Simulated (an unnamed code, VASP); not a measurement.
# Zn3SbN3: VASP beside the unnamed code, part 2 of 2

Wanted: the spread between two codes on one cell, functional and k mesh. The cell is taken from a series of runs on this material, whose earlier steps may have relaxed, scaled, displaced or heated it; both programs get it as it stands.

VASP 6.6.1 and the unnamed code.

So far: The structure; the unnamed code: G0W0 gap, PBE.

## Step 3: VASP: G0W0 gap, PBE

Level of this step: G0W0 on PBE; plane waves and PAW (Zn_sv_GW, Sb_d_GW, N_GW) (VASP).

The same cell, functional and mesh now go to VASP, with its own data sets.

Lines of VASP's logs that name or quote its potential files are left out.

The run reads the wave functions of an earlier VASP run, which isn't shown here.

Contents of INCAR:

```
SYSTEM = Zn3SbN3
PREC = Accurate
ENCUT = 450
ISMEAR = 0
SIGMA = 0.01
LREAL = .FALSE.
GGA = PE
NBANDS = 432
ALGO = EVGW0
NELMGW = 1
ENCUTGW = 140
NOMEGA = 64
PRECFOCK = Fast
NBANDSGW = 64
LWAVE = .FALSE.
LCHARG = .FALSE.
```

Contents of POSCAR:

```
Zn3SbN3
1.0
    3.4278284426     -3.3160805962      0.0000000000
    3.4278284426      3.3160805962      0.0000000000
   -3.2477524045      0.0000000000      4.6016905916
Zn Sb N
3 1 3
Direct
    0.6430804262      0.6430804262      0.1182101108
    0.7543584315      0.3162018844      0.5184077534
    0.3162018844      0.7543584315      0.5184077534
    0.0600063111      0.0600063111      0.0035042723
    0.4123292139      0.9419837370      0.3006095330
    0.9419837370      0.4123292139      0.3006095330
    0.6979000059      0.6979000059      0.8123590542
```

Contents of KPOINTS:

```
Automatic mesh
0
Gamma
4 4 4
0 0 0
```

PAW data sets: Zn_sv_GW, Sb_d_GW and N_GW (PBE family, release 64).

Command:

```console
mpirun -np 16 vasp_std
```

Numbers of over 12 decimals in the logs are rounded to 6 here.

What it wrote:

```text
[banner, memory and clock lines left out]
running   16 mpi-ranks, on    1 nodes
 distrk:  each k-point on   16 cores,    1 groups
 distr:  one band on    1 cores,   16 groups

 POSCAR found type information on POSCAR ZnSbN
 POSCAR found :  3 types and       7 ions
|                                                                             |
|           W    W    AA    RRRRR   N    N  II  N    N   GGGG   !!!           |
|           W    W   A  A   R    R  NN   N  II  NN   N  G    G  !!!           |
|           W    W  A    A  R    R  N N  N  II  N N  N  G       !!!           |
|           W WW W  AAAAAA  RRRRR   N  N N  II  N  N N  G  GGG   !            |
|           WW  WW  A    A  R   R   N   NN  II  N   NN  G    G                |
|           W    W  A    A  R    R  N    N  II  N    N   GGGG   !!!           |
|                                                                             |
|     For optimal performance we recommend to set                             |
|       NCORE = 2 up to number-of-cores-per-socket                            |
|     NCORE specifies how many cores store one orbital (NPAR=cpu/NCORE).      |
|     This setting can greatly improve the performance of VASP for DFT.       |
|     The default, NCORE=1 might be grossly inefficient on modern             |
|     multi-core architectures or massively parallel machines. Do your [...]  |
|     Unfortunately you need to use the default for GW and RPA                |
|     calculations (for HF NCORE is supported but not extensively tested      |
|     yet).                                                                   |
|                                                                             |

|                                                                             |
|           W    W    AA    RRRRR   N    N  II  N    N   GGGG   !!!           |
|           W    W   A  A   R    R  NN   N  II  NN   N  G    G  !!!           |
|           W    W  A    A  R    R  N N  N  II  N N  N  G       !!!           |
|           W WW W  AAAAAA  RRRRR   N  N N  II  N  N N  G  GGG   !            |
|           WW  WW  A    A  R   R   N   NN  II  N   NN  G    G                |
|           W    W  A    A  R    R  N    N  II  N    N   GGGG   !!!           |
|                                                                             |
|     The default for ENCUTGWSOFT is different in this version of VASP.       |
|     please manually set ENCUTGWSOFT =140 in the INCAR file.                 |
|                                                                             |

 LDA part: xc-table for (Slater+PW92), standard interpolation
 found WAVECAR, reading the header
 POSCAR, INCAR and KPOINTS ok, starting setup
 FFT: planning ... GRIDC
 FFT: planning ... GRID_SOFT
 FFT: planning ... GRID
 reading WAVECAR
 the WAVECAR file was read successfully
 initial charge from wavefunction

 The Fermi energy was updated, please check that it is located mid-gap
 values below the HOMO (VB) or above the LUMO (CB) will cause erroneous energies
 E-fermi :   4.6018

 calculate exact exchange contribution
 the WAVEDER file was read successfully
|                                                                             |
|           W    W    AA    RRRRR   N    N  II  N    N   GGGG   !!!           |
|           W    W   A  A   R    R  NN   N  II  NN   N  G    G  !!!           |
|           W    W  A    A  R    R  N N  N  II  N N  N  G       !!!           |
|           W WW W  AAAAAA  RRRRR   N  N N  II  N  N N  G  GGG   !            |
|           WW  WW  A    A  R   R   N   NN  II  N   NN  G    G                |
|           W    W  A    A  R    R  N    N  II  N    N   GGGG   !!!           |
|                                                                             |
|     Automatic setting of frequency mesh for GW failed. Frequency mesh       |
|     properly not suitable for determining QP energies. Consider             |
|     increasing number of kpoints.                                           |
|                                                                             |

energies w=
    0.000    0.000    1.339    0.000    2.676    0.000    4.006    0.000
    5.329    0.000    6.641    0.000    7.940    0.000    9.225    0.000
   10.495    0.000   11.748    0.000   12.985    0.000   14.205    0.000
   15.409    0.000   16.597    0.000   17.770    0.000   18.929    0.000
   20.076    0.000   21.212    0.000   22.339    0.000   23.459    0.000
   24.573    0.000   25.684    0.000   26.794    0.000   27.906    0.000
   29.021    0.000   30.142    0.000   31.273    0.000   32.416    0.000
   33.574    0.000   34.750    0.000   35.949    0.000   37.174    0.000
   38.429    0.000   39.719    0.000   41.049    0.000   42.425    0.000
   43.853    0.000   45.340    0.000   46.895    0.000   48.526    0.000
   50.244    0.000   52.060    0.000   53.989    0.000   56.047    0.000
   58.251    0.000   60.626    0.000   63.196    0.000   65.994    0.000
   69.058    0.000   72.434    0.000   76.180    0.000   80.367    0.000
   85.085    0.000   90.450    0.000   96.610    0.000  103.765    0.000
  112.182    0.000  122.230    0.000  134.436    0.000  149.576    0.000
  168.843    0.000  194.166    0.000  228.892    0.000  279.373    0.000
 responsefunction array rank=     416
 LDA part: xc-table for (Slater+PW92), standard interpolation

 allocating   4 responsefunctions rank=   416
 shmem allocating  64 responsefunctions rank=   416
 response function shared by NCSHMEM nodes    1
 Doing            4  frequencies on each core in blocks of           64
NQ=   1    0.0000    0.0000    0.0000,
|.........|.........|.........|.........|.........|.........|.........|.........
 performed       3556000 updates of chi_q(r,r)
[... 27 lines left out ...]
 performed      36520000 updates of chi_q(r,r)
 total number of BLAS operations      45700.06 Gflops
NQ=   9    0.2500    0.0000    0.2500,
|.........|.........|.........|.........|.........|.........|.........|.........
 performed      42288000 updates of chi_q(r,r)
 total number of BLAS operations      52827.03 Gflops
NQ=  10    0.5000    0.0000    0.2500,
|.........|.........|.........|.........|.........|.........|.........|.........
 performed      48056000 updates of chi_q(r,r)
 total number of BLAS operations      59990.32 Gflops
NQ=  11   -0.2500   -0.0000    0.2500,
|.........|.........|.........|.........|.........|.........|.........|.........
 performed      53824000 updates of chi_q(r,r)
 total number of BLAS operations      67373.44 Gflops
NQ=  12    0.2500    0.2500    0.2500,
|.........|.........|.........|.........|.........|.........|.........|.........
 performed      58264000 updates of chi_q(r,r)
 total number of BLAS operations      72804.95 Gflops
NQ=  13    0.5000    0.2500    0.2500,
|.........|.........|.........|.........|.........|.........|.........|.........
 performed      64032000 updates of chi_q(r,r)
 total number of BLAS operations      80041.15 Gflops
NQ=  14   -0.2500    0.2500    0.2500,
|.........|.........|.........|.........|.........|.........|.........|.........
 performed      69800000 updates of chi_q(r,r)
 total number of BLAS operations      87204.44 Gflops
NQ=  15    0.5000    0.5000    0.2500,
|.........|.........|.........|.........|.........|.........|.........|.........
 performed      74240000 updates of chi_q(r,r)
 total number of BLAS operations      92719.61 Gflops
NQ=  16   -0.2500    0.5000    0.2500,
|.........|.........|.........|.........|.........|.........|.........|.........
 performed      80008000 updates of chi_q(r,r)
 total number of BLAS operations      99846.59 Gflops
NQ=  17   -0.2500   -0.2500    0.2500,
|.........|.........|.........|.........|.........|.........|.........|.........
 performed      84448000 updates of chi_q(r,r)
 total number of BLAS operations     105446.07 Gflops
NQ=  18    0.0000    0.0000    0.5000,
|.........|.........|.........|.........|.........|.........|.........|.........
 performed      88004000 updates of chi_q(r,r)
 total number of BLAS operations     109597.58 Gflops
NQ=  19    0.2500    0.0000    0.5000,
|.........|.........|.........|.........|.........|.........|.........|.........
 performed      93772000 updates of chi_q(r,r)
 total number of BLAS operations     116616.16 Gflops
NQ=  20    0.5000    0.0000    0.5000,
|.........|.........|.........|.........|.........|.........|.........|.........
 performed      98102000 updates of chi_q(r,r)
 total number of BLAS operations     121885.35 Gflops
NQ=  21    0.2500    0.2500    0.5000,
|.........|.........|.........|.........|.........|.........|.........|.........
 performed     102542000 updates of chi_q(r,r)
 total number of BLAS operations     127456.66 Gflops
NQ=  22    0.5000    0.2500    0.5000,
|.........|.........|.........|.........|.........|.........|.........|.........
 performed     108310000 updates of chi_q(r,r)
 total number of BLAS operations     134403.44 Gflops
NQ=  23   -0.2500    0.2500    0.5000,
|.........|.........|.........|.........|.........|.........|.........|.........
 performed     112972000 updates of chi_q(r,r)
 total number of BLAS operations     140370.98 Gflops
NQ=  24    0.5000    0.5000    0.5000,
|.........|.........|.........|.........|.........|.........|.........|.........
 performed     116528000 updates of chi_q(r,r)
 total number of BLAS operations     144787.41 Gflops
 resolving degeneracies of screened two electron integrals

 calculate QP shifts <psi_nk| G(iteration)W_0 |psi_nk>: iteration 1
 entering main loop
```

From OUTCAR (step 3):

```text
ion  position               nearest neighbor table
   1  0.643  0.643  0.118-   7 1.96   6 1.98   5 1.98
   2  0.754  0.316  0.518-   6 1.98   7 1.99   5 2.02
   3  0.316  0.754  0.518-   5 1.98   7 1.99   6 2.02
   4  0.060  0.060  0.004-   7 2.06   6 2.08   5 2.08
   5  0.412  0.942  0.301-   1 1.98   3 1.98   2 2.02   4 2.08
   6  0.942  0.412  0.301-   1 1.98   2 1.98   3 2.02   4 2.08
   7  0.698  0.698  0.812-   1 1.96   2 1.99   3 1.99   4 2.06

  LATTYP: Found a base centered monoclinic cell.
 ALAT       =     6.8556568852
 B/A-ratio  =     0.9673998135
 C/A-ratio  =     0.8215635177
 COS(beta)  =    -0.5766239722

 Subroutine GETGRP returns: Found  2 space group operations
 (whereof  2 operations were pure point group operations)

The static configuration has the point symmetry C_1h.

 Found     24 irreducible k-points:

   k-points           NKPTS =     24   k-points in BZ     NKDIM =     64   number of bands    NBANDS=    432

   dimension x,y,z NGX =    36 NGY =   36 NGZ =   40
   dimension x,y,z NGXF=    72 NGYF=   72 NGZF=   80

   ENCUT  =  450.0 eV  33.07 Ry    5.75 a.u.   8.25  8.25  9.74*2*pi/ulx,y,z

   NELECT =      90.0000    total number of electrons

  energy-cutoff  :      450.00
  volume of cell :      104.61
      direct lattice vectors                 reciprocal lattice vectors
     3.427828443 -3.316080596  0.000000000     0.145864943 -0.150780412  0.102947647
     3.427828443  3.316080596  0.000000000     0.145864943  0.150780412  0.102947647
    -3.247752404  0.000000000  4.601690592     0.000000000  0.000000000  0.217311438

 k-points in reciprocal lattice and weights: Automatic mesh
   0.00000000  0.00000000  0.00000000       0.016
   0.25000000  0.00000000  0.00000000       0.062
   0.50000000  0.00000000  0.00000000       0.031
   0.25000000  0.25000000  0.00000000       0.031
   0.50000000  0.25000000  0.00000000       0.062
  -0.25000000  0.25000000  0.00000000       0.031
   0.50000000  0.50000000  0.00000000       0.016
   0.00000000  0.00000000  0.25000000       0.031
   0.25000000  0.00000000  0.25000000       0.062
[...]
-0.25000000  0.25000000  0.50000000       0.031
   0.50000000  0.50000000  0.50000000       0.016

 E-fermi :   4.6018

 QP shifts <psi_nk| G(iteration)W_0 |psi_nk>: iteration 1
 for sc-GW calculations column KS-energies equals QP-energies in previous step
 and V_xc(KS)=  KS-energies - (<T + V_ion + V_H > + <T+V_H+V_ion>^1  + <V_x>^1)
 k-point   1 :       0.0000    0.0000    0.0000
  band No.  KS-energies  QP-energies   sigma(KS)   V_xc(KS)     V^pw_x(r,r')   Z            occupation Imag(sigma)
    ...
     42       1.4031       0.5417     -16.9563     -15.8290     -20.3067       0.7641       2.0000       0.6545
     43       2.6920       1.8892     -17.7434     -16.7026     -20.6140       0.7713       2.0000       0.4904
     44       3.0263       2.2589     -19.3266     -18.3222     -22.5683       0.7640       2.0000       0.5065
     45       3.3534       2.6049     -19.3543     -18.3802     -22.4243       0.7684       2.0000       0.4642
     46       6.1556       6.5731     -12.0463     -12.5637      -8.7419       0.8070       0.0000      -0.3552
     47       7.0541       7.5660     -13.9988     -14.6431     -10.9409       0.7945       0.0000      -0.3639
     48       7.9135       8.5992     -12.5294     -13.3939      -8.7244       0.7932       0.0000      -0.4763
     49       8.2851       8.8457     -11.6427     -12.3409      -7.8190       0.8030       0.0000      -0.4713
    ...

 k-point   2 :       0.2500    0.0000    0.0000
  band No.  KS-energies  QP-energies   sigma(KS)   V_xc(KS)     V^pw_x(r,r')   Z            occupation Imag(sigma)
    ...
     42       1.7424       0.9006     -17.8355     -16.7362     -21.0740       0.7657       2.0000       0.5896
     43       2.4677       1.6162     -19.1698     -18.0584     -22.5094       0.7662       2.0000       0.5392
     44       2.9252       2.1361     -19.4651     -18.4317     -22.7939       0.7635       2.0000       0.5207
     45       3.6783       3.0061     -18.3340     -17.4627     -20.9349       0.7715       2.0000       0.4184
     46       6.2547       6.6990     -12.5433     -13.0991      -9.4141       0.7994       0.0000      -0.3460
     47       7.0607       7.5799     -12.1666     -12.8157      -8.6996       0.7999       0.0000      -0.3967
     48       7.5090       8.0434     -12.0872     -12.7542      -8.4724       0.8012       0.0000      -0.4317
     49       8.2530       8.8929     -12.3281     -13.1276      -8.4468       0.8004       0.0000      -0.4709
    ...

 k-point   3 :       0.5000    0.0000    0.0000
  band No.  KS-energies  QP-energies   sigma(KS)   V_xc(KS)     V^pw_x(r,r')   Z            occupation Imag(sigma)
    ...
     42       1.7920       0.8443     -19.7675     -18.5284     -23.4798       0.7649       2.0000       0.5953
     43       2.6013       1.8238     -18.7138     -17.6933     -21.9974       0.7618       2.0000       0.5490
     44       2.6615       1.8580     -17.9752     -16.9327     -20.8329       0.7706       2.0000       0.4921
     45       3.8536       3.1870     -19.1677     -18.3004     -21.9388       0.7686       2.0000       0.4294
     46       5.9937       6.4337     -12.0878     -12.6382      -8.9584       0.7995       0.0000      -0.3397
     47       7.1016       7.5938     -11.3868     -11.9987      -7.7833       0.8043       0.0000      -0.4076
     48       7.5717       8.1662     -12.4129     -13.1607      -8.7804       0.7949       0.0000      -0.4490
     49       9.3809      10.1895     -12.6970     -13.7136      -8.3959       0.7955       0.0000      -0.5338
    ...

 k-point   4 :       0.2500    0.2500    0.0000
  band No.  KS-energies  QP-energies   sigma(KS)   V_xc(KS)     V^pw_x(r,r')   Z            occupation Imag(sigma)
    ...
     42       2.0003       1.1130     -17.4849     -16.3396     -20.3732       0.7747       2.0000       0.5316
     43       2.4452       1.7127     -18.8002     -17.8379     -22.0507       0.7612       2.0000       0.5445
     44       3.2397       2.5280     -19.5763     -18.6405     -22.8357       0.7605       2.0000       0.5073
     45       3.2894       2.5688     -17.1256     -16.1977     -19.5373       0.7766       2.0000       0.4228
     46       6.3022       6.7811     -12.4133     -13.0121      -9.1954       0.7997       0.0000      -0.3552
     47       6.8989       7.3891     -12.3334     -12.9455      -8.9452       0.8009       0.0000      -0.3826
     48       7.2251       7.8268     -12.5025     -13.2595      -8.9496       0.7948       0.0000      -0.4225
     49       8.8981       9.5732     -12.0798     -12.9213      -7.9464       0.8023       0.0000      -0.5087
    ...

[... 4 further parts left out ...]
```

## Step 4: Side by side

Known differences besides the potentials themselves: fixed occupations in the unnamed code, narrow Gaussian smearing in VASP; the data sets hold 66 valence electrons in the unnamed code (on its PAW soft_1 files) and 90 in VASP; the cutoff is 420 eV in the unnamed code and 450 eV in VASP; VASP leaves aspherical gradient terms in its spheres out (LASPH is not set), the unnamed code keeps them; the unnamed code integrates over frequency by contour deformation, VASP on a grid of NOMEGA points; the unnamed code's G0W0 levels solve the quasiparticle equation, VASP's are linearised. Total energies have different zeros and are not compared.

Compared:

```
                   quantity  unnamed  VASP  difference
  G0W0 gap on the mesh (eV)    2.07  2.39       -0.32
Kohn-Sham gap under it (eV)    1.39  1.39        0.00
```

VASP's log warns that its frequency grid doesn't suit quasiparticle energies on this mesh.

## Step 5: Results

```yaml
difference_in_g0w0_gap_on_the_mesh_g0w0_gap_pbe: -0.32 eV
```

The difference in G0W0 gap on the mesh is -0.32 eV (G0W0 gap, PBE). The data sets hold unlike numbers of valence electrons (66 in the unnamed code and 90 in VASP), so part of the differences comes from the potentials. Part of the difference in the G0W0 gap can come from VASP's linearised levels. Such differences can come from data sets, numerical settings and the points named under the comparisons, not from the functional's error against experiment.

## Correction: the frequency grid was too coarse

Before these numbers are used, one warning in the log of VASP's run of step 3 needs an answer:

```text
|     Automatic setting of frequency mesh for GW failed. Frequency mesh       |
|     properly not suitable for determining QP energies. Consider             |
|     increasing number of kpoints.                                           |
```

With NOMEGA = 64 and the range left to VASP, the grid reaches 279 eV, and near 10 eV its points lie 1.27 eV apart. Its first step, 1.34 eV, is too large beside a starting gap of 1.39 eV. The warning suggests more k points, but the grid itself can be refined on the same mesh. A coarse grid also brings a wide broadening, because the default CSHIFT goes as OMEGAMAX/NOMEGA, and that shifts the quasiparticle levels.

The rerun takes more frequencies, sets the end of the grid's dense part (OMEGAMAX), and fixes CSHIFT so that grid and broadening can be tested one at a time. After a fresh ground state and empty bands, the GW step runs with these changes:

```diff
-NOMEGA = 64
+NOMEGA = 384
+MAXMEM = 1400
+OMEGAMAX = 30
+CSHIFT = 0.2
```

MAXMEM only caps each rank's memory. Started by `mpirun -np 27 vasp_std`, it gives these band edges in OUTCAR:

```text
 k-point   6 :      -0.2500    0.2500    0.0000
  band No.  KS-energies  QP-energies   sigma(KS)   V_xc(KS)     V^pw_x(r,r')   Z            occupation Imag(sigma)
    ...
     45       3.9082       3.4482     -18.9657     -18.3402     -21.9249       0.7353       2.0000       0.0392
    ...
 k-point   8 :       0.0000    0.0000    0.2500
  band No.  KS-energies  QP-energies   sigma(KS)   V_xc(KS)     V^pw_x(r,r')   Z            occupation Imag(sigma)
    ...
     46       5.2954       5.4722     -12.6447     -12.8724      -9.5260       0.7767       0.0000      -0.0362
```

One finer run alone wouldn't show convergence, so it is part of a series:

| run | NOMEGA | OMEGAMAX (eV) | CSHIFT (eV) | spacing near 10 eV (eV) | grid warning | gap (eV) |
| --- | --- | --- | --- | --- | --- | --- |
| first run | 64 | default | default | 1.27 | yes | 2.388 |
| the same again | 64 | default | default | 1.27 | yes | 2.388 |
| test | 192 | 30 | 0.4 | 0.30 | no | 2.043 |
| test | 192 | 30 | 0.2 | 0.30 | no | 2.024 |
| rerun | 384 | 30 | 0.2 | 0.15 | no | 2.024 |

Doubling the grid from 192 to 384 points moves the gap by under 1 meV, and the warning is gone. Halving the broadening from 0.4 to 0.2 eV moves it by 19 meV. The rerun is thus converged in the frequency integration to about 0.02 eV. The first run was on 16 MPI ranks of Intel Xeon 6975P-C (Granite Rapids), shared host. The new runs used another build of VASP 6.6.1, on 27 MPI ranks of AMD EPYC (Zen 4) in a virtual machine, shared host.

The quasiparticle gap on this mesh is 2.02 eV, not 2.39 eV: the first grid put it 0.36 eV (18 %) too high. The GW correction to the starting gap is +0.64 eV in place of +1.00 eV. The smallest direct gap goes from 2.57 to 2.22 eV. Anything else that rests on VASP's first quasiparticle levels still carries the first grid's error. The reruns keep the bands, response cutoff and k mesh of the first, so they say nothing about convergence in those.

Beside the unnamed code, whose run is unchanged:

| quantity (eV) | unnamed code | VASP, first | VASP, rerun | difference, first | difference, rerun |
| --- | --- | --- | --- | --- | --- |
| G0W0 gap | 2.07 | 2.39 | 2.02 | -0.32 | +0.05 |

The two programs' G0W0 gaps were 0.32 eV apart, and now are 0.05 eV apart. Most of the first difference came from VASP's frequency grid.

[Lines on the potential files, build, host, timing and source positions are cut from VASP's logs without a mark.]

[Logs are printed without paths, hosts, clocks, repeated set-up lines and the standing remarks that a program may print on its own settings, such as how far it seeks lower states.]

[Hosts, paths, dates, database ids (printed as entryN), source tags and the programs' standing remarks are cut or masked in the printed files.]
